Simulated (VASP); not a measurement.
# GW on BN (Qingsongite): a test of the settings, part 3 of 3

How far does the GW correction to the gap of BN (Qingsongite) depend on the settings? The starting structure is a measured crystal structure from the Crystallography Open Database. Cell and atoms stay as given.

VASP 6.6.1.

Results so far: G0W0 (response cutoff 100 eV, 6×6×6 mesh) 5.74 eV; G0W0 (response cutoff 160 eV, 6×6×6 mesh) 5.97 eV; G0W0 (response cutoff 240 eV, 6×6×6 mesh) 6.11 eV; GW0 with iterated eigenvalues (response cutoff 160 eV, 6×6×6 mesh) 6.21 eV; G0W0 (response cutoff 100 eV, 8×8×8 mesh) 5.74 eV.

## (7) G0W0 (response cutoff 100 eV, 6×6×6 mesh, 12 empty bands)

Level of this step: G0W0 on LDA; plane waves and PAW (N_GW, B_GW) (VASP).

It reads the orbitals and their derivatives (WAVECAR and WAVEDER) of a run with the empty bands, which follows a ground-state run; neither is shown.

Input file INCAR:

```
SYSTEM = BN
PREC = Accurate
ENCUT = 450
ISMEAR = 0
SIGMA = 0.01
LREAL = .FALSE.
GGA = CA
NBANDS = 16
ALGO = EVGW0
NELMGW = 1
ENCUTGW = 100
NOMEGA = 40
PRECFOCK = Fast
NBANDSGW = 16
LWAVE = .FALSE.
LCHARG = .FALSE.
```

Input file POSCAR:

```
BN
1.0
    0.0000000000      1.8075000000      1.8075000000
    1.8075000000      0.0000000000      1.8075000000
    1.8075000000      1.8075000000      0.0000000000
N B
1 1
Direct
    0.7500000000      0.7500000000      0.7500000000
    0.0000000000      0.0000000000      0.0000000000
```

Input file KPOINTS:

```
Automatic mesh
0
Gamma
6 6 6
0 0 0
```

The projector-augmented-wave data sets are N_GW and B_GW (LDA family, release 64).

On the command line:

```sh
mpirun -np 8 vasp_std
```

What it wrote:

```text
[banner, memory and clock lines left out]
running    8 mpi-ranks, on    1 nodes
[...]
[... a notice as in an earlier step ...]

 [... a notice as in an earlier step ...]

 LDA part: xc-table for (Slater(with rela. corr.)+CA(PZ))
 , standard interpolation
 found WAVECAR, reading the header
 POSCAR, INCAR and KPOINTS ok, starting setup
[...]
reading WAVECAR
 the WAVECAR file was read successfully
 initial charge from wavefunction
 available memory per node:     34.16 GB, setting MAXMEM to     34984

 The Fermi energy was updated, please check that it is located mid-gap
 values below the HOMO (VB) or above the LUMO (CB) will cause erroneous energies
 E-fermi :   9.6433

 calculate exact exchange contribution
 the WAVEDER file was read successfully
energies w=
    0.000    0.000    1.531    0.000    3.053    0.000    4.558    0.000
    6.039    0.000    7.492    0.000    8.913    0.000   10.302    0.000
   11.661    0.000   12.993    0.000   14.300    0.000   15.590    0.000
[...]
total number of BLAS operations          4.63 Gflops
NQ=  12   -0.3333    0.3333    0.0000,
|.........|.........|.........|.........|.........|.........|.........|.........
 performed        941000 updates of chi_q(r,r)
 total number of BLAS operations          5.12 Gflops
NQ=  13    0.5000    0.5000    0.0000,
|.........|.........|.........|.........|.........|.........|.........|.........
 performed        985000 updates of chi_q(r,r)
 total number of BLAS operations          5.29 Gflops
NQ=  14    0.5000    0.3333    0.1667,
|.........|.........|.........|.........|.........|.........|.........|.........
 performed       1108000 updates of chi_q(r,r)
 total number of BLAS operations          6.12 Gflops
NQ=  15   -0.3333    0.3333    0.1667,
|.........|.........|.........|.........|.........|.........|.........|.........
 performed       1222000 updates of chi_q(r,r)
 total number of BLAS operations          6.95 Gflops
NQ=  16   -0.3333    0.5000    0.1667,
|.........|.........|.........|.........|.........|.........|.........|.........
 performed       1313000 updates of chi_q(r,r)
 total number of BLAS operations          7.53 Gflops
 resolving degeneracies of screened two electron integrals

 calculate QP shifts <psi_nk| G(iteration)W_0 |psi_nk>: iteration 1
 entering main loop
```

Wall time 9.2 s (8 MPI ranks of Intel Xeon 6975P-C (Granite Rapids), shared host); peak memory 0.86 GiB.

From OUTCAR (step 7):

```text
 QP shifts <psi_nk| G(iteration)W_0 |psi_nk>: iteration 1
 for sc-GW calculations column KS-energies equals QP-energies in previous step
 and V_xc(KS)=  KS-energies - (<T + V_ion + V_H > + <T+V_H+V_ion>^1  + <V_x>^1)
 k-point   1 :       0.0000    0.0000    0.0000
  band No.  KS-energies  QP-energies   sigma(KS)   V_xc(KS)     V^pw_x(r,r')   Z            occupation Imag(sigma)
      1     -12.5991     -14.2337     -17.5270     -15.4303     -26.3577       0.7796       2.0000       1.6832
      2       7.4707       7.5519     -18.3275     -18.4254     -21.8368       0.8286       2.0000       0.1309
      3       7.4707       7.5519     -18.3275     -18.4254     -21.8368       0.8286       2.0000       0.1309
      4       7.4707       7.5519     -18.3275     -18.4254     -21.8368       0.8286       2.0000       0.1309
      5      16.1567      18.4991     -11.3465     -14.1502      -7.0230       0.8355       0.0000      -0.1402
      6      16.1567      18.4991     -11.3465     -14.1502      -7.0230       0.8355       0.0000      -0.1402
      7      16.1567      18.4991     -11.3465     -14.1502      -7.0230       0.8355       0.0000      -0.1402
      8      17.9072      19.7570     -13.2464     -15.5093      -8.3641       0.8174       0.0000      -0.1828
    ...

[... 1 part as in an earlier step ...]

[... 2 further parts left out ...]
[key lines of the parts left out:]
E-fermi :   9.6433
```

G0W0 (response cutoff 100 eV, 6×6×6 mesh, 12 empty bands): the quasiparticle gap on this mesh is 5.797 eV, +1.452 eV from the LDA gap on the same points, with 16 bands.

## (8) The runs compared

| run | LDA gap on the mesh (eV) | GW gap (eV) | correction (eV) | bands |
| --- | --- | --- | --- | --- |
| G0W0 (response cutoff 100 eV, 6×6×6 mesh) | 4.345 | 5.738 | 1.393 | 32 |
| G0W0 (response cutoff 160 eV, 6×6×6 mesh) | 4.345 | 5.968 | 1.623 | 56 |
| G0W0 (response cutoff 240 eV, 6×6×6 mesh) | 4.345 | 6.107 | 1.761 | 104 |
| GW0 with iterated eigenvalues (response cutoff 160 eV, 6×6×6 mesh) | 4.345 | 6.209 | 1.864 | 56 |
| G0W0 (response cutoff 100 eV, 8×8×8 mesh) | 4.347 | 5.735 | 1.388 | 32 |
| G0W0 (response cutoff 100 eV, 6×6×6 mesh, 12 empty bands) | 4.345 | 5.797 | 1.452 | 16 |

## (9) Results

```
gap, G0W0 (response cutoff 100 eV, 6×6×6 mesh)                          : 5.738 eV
gap, G0W0 (response cutoff 160 eV, 6×6×6 mesh)                          : 5.968 eV
gap, G0W0 (response cutoff 240 eV, 6×6×6 mesh)                          : 6.107 eV
gap, GW0 with iterated eigenvalues (response cutoff 160 eV, 6×6×6 mesh) : 6.209 eV
gap, G0W0 (response cutoff 100 eV, 8×8×8 mesh)                          : 5.735 eV
gap, G0W0 (response cutoff 100 eV, 6×6×6 mesh, 12 empty bands)          : 5.797 eV
```

What this shows: The correction to the LDA gap of BN (Qingsongite) is +1.393 eV at a response cutoff of 100 eV, +1.623 eV at a response cutoff of 160 eV, +1.761 eV at a response cutoff of 240 eV. The number of bands rises with the cutoff. On an 8×8×8 mesh in place of 6×6×6 the correction is +1.388 eV against +1.393 eV. The quasiparticle gap is indirect in all runs, and the LDA gap on the same mesh may lie between other points, in which case the correction mixes two transitions. Iterating the eigenvalues in G raises the gap by +0.241 eV. With 12 empty bands alone, a slip made on purpose, the correction is +1.452 eV against +1.393 eV. Errors of the two band edges can cancel in a gap, so a value close to the better runs would prove nothing. From a response cutoff of 160 to 240 eV the correction still moves by +0.139 eV, so cutoff and bands aren't shown to be converged. The LDA gap along the bands, from another run on this structure, is 4.342 eV. On the 6×6×6 mesh it is 4.345 eV, so this mesh comes close to the edges. On the 8×8×8 mesh it is 4.347 eV, so this mesh comes close to the edges. Further runs on this material are not shown.

## Rerun on a finer frequency grid

The main run discussed here is shown in an earlier part, not in this one.

The frequency grid of the run of evGW0 on LDA for BN with 56 bands and a gap of 6.209 eV drew no warning, which doesn't mean that it is fine enough. The input set NOMEGA = 40 and nothing else about the grid, which reaches 331 eV with a spacing of 1.24 eV near 10 eV. Unless CSHIFT is set, fewer frequencies also mean a wider broadening of the response, and a wide broadening shifts the quasiparticle levels.

The cure is more frequencies, with the end of the grid's dense part (OMEGAMAX) set by hand. CSHIFT is fixed as well, or the broadening would change with every grid. After a fresh ground state and empty bands, the GW step runs with these changes:

```diff
-NOMEGA = 40
+NOMEGA = 384
+MAXMEM = 1400
+OMEGAMAX = 30
+CSHIFT = 0.2
```

MAXMEM only caps each rank's memory. The series that tests it:

| run | NOMEGA | OMEGAMAX (eV) | CSHIFT (eV) | spacing near 10 eV (eV) | gap (eV) | wall time |
| --- | --- | --- | --- | --- | --- | --- |
| first run | 40 | default | default | 1.24 | 6.209 | 47 s |
| the same again | 40 | default | default | 1.24 | 6.209 | 72 s |
| test | 192 | 30 | 0.4 | 0.31 | 6.188 | 78 s |
| test | 192 | 30 | 0.2 | 0.31 | 6.177 | 82 s |
| rerun | 384 | 30 | 0.2 | 0.15 | 6.178 | 84 s |

Doubling the grid from 192 to 384 points moves the gap by 2 meV. Halving the broadening from 0.4 to 0.2 eV moves it by 11 meV. So the frequency integration is now good to about 0.02 eV. Differences are taken before rounding. The first run was on 8 MPI ranks of Intel Xeon 6975P-C (Granite Rapids), shared host. The new runs used another build of VASP 6.6.1, on 8 MPI ranks of AMD EPYC (Zen 3) in a virtual machine, shared host.

Each of these GW runs was repeated in this way:

| run | first gap (eV) | rerun (eV) | change (eV) | direct gap (eV) | NOMEGA | last doubling (eV) | wall time, on various hosts |
| --- | --- | --- | --- | --- | --- | --- | --- |
| G0W0 on LDA, 16 bands, ENCUTGW 100 eV, 6×6×6 mesh (step 7) | 5.797 | 5.772 | -0.026 | 10.947 → 10.934 | 40 → 384 | 0.000 | 9.2 s (8 ranks) → 9.2 s (4 ranks) |
| G0W0 on LDA, 32 bands, ENCUTGW 100 eV, 6×6×6 mesh | 5.738 | 5.718 | -0.019 | 10.809 → 10.799 | 40 → 384 | 0.000 | 11 s (8 ranks) → 17 s (4 ranks) |
| G0W0 on LDA, 56 bands, ENCUTGW 160 eV, 6×6×6 mesh | 5.968 | 5.950 | -0.018 | 10.955 → 10.946 | 40 → 384 | +0.003 | 15 s (8 ranks) → 30 s (8 ranks) |
| evGW0 on LDA, 56 bands, ENCUTGW 160 eV, 6×6×6 mesh | 6.209 | 6.178 | -0.030 | 11.292 → 11.263 | 40 → 384 | +0.002 | 47 s (8 ranks) → 84 s (8 ranks) |
| G0W0 on LDA, 104 bands, ENCUTGW 240 eV, 6×6×6 mesh | 6.107 | 6.087 | -0.019 | 11.080 → 11.068 | 40 → 384 | +0.004 | 23 s (8 ranks) → 78 s (8 ranks) |
| G0W0 on LDA, 32 bands, ENCUTGW 100 eV, 8×8×8 mesh | 5.735 | 5.719 | -0.016 | 10.812 → 10.802 | 40 → 384 | 0.000 | 40 s (8 ranks) → 62 s (8 ranks) |

The coarse grids put every gap too high, by 0.02 to 0.03 eV. The reruns' values replace them. Differences between these gaps change by up to 0.014 eV. Anything else that rests on VASP's first quasiparticle levels still carries the first grid's error. The reruns keep the bands, response cutoff and k mesh of the first, so they say nothing about convergence in those.

[Lines on the potential files, build, host, timing and source positions are cut from VASP's logs without a mark.]

[Logs are printed without paths, hosts, clocks, repeated set-up lines and the standing remarks that a program may print on its own settings, such as how far it seeks lower states.]

[Hosts, paths, dates, database ids (printed as entryN), source tags and the programs' standing remarks are cut or masked in the printed files.]
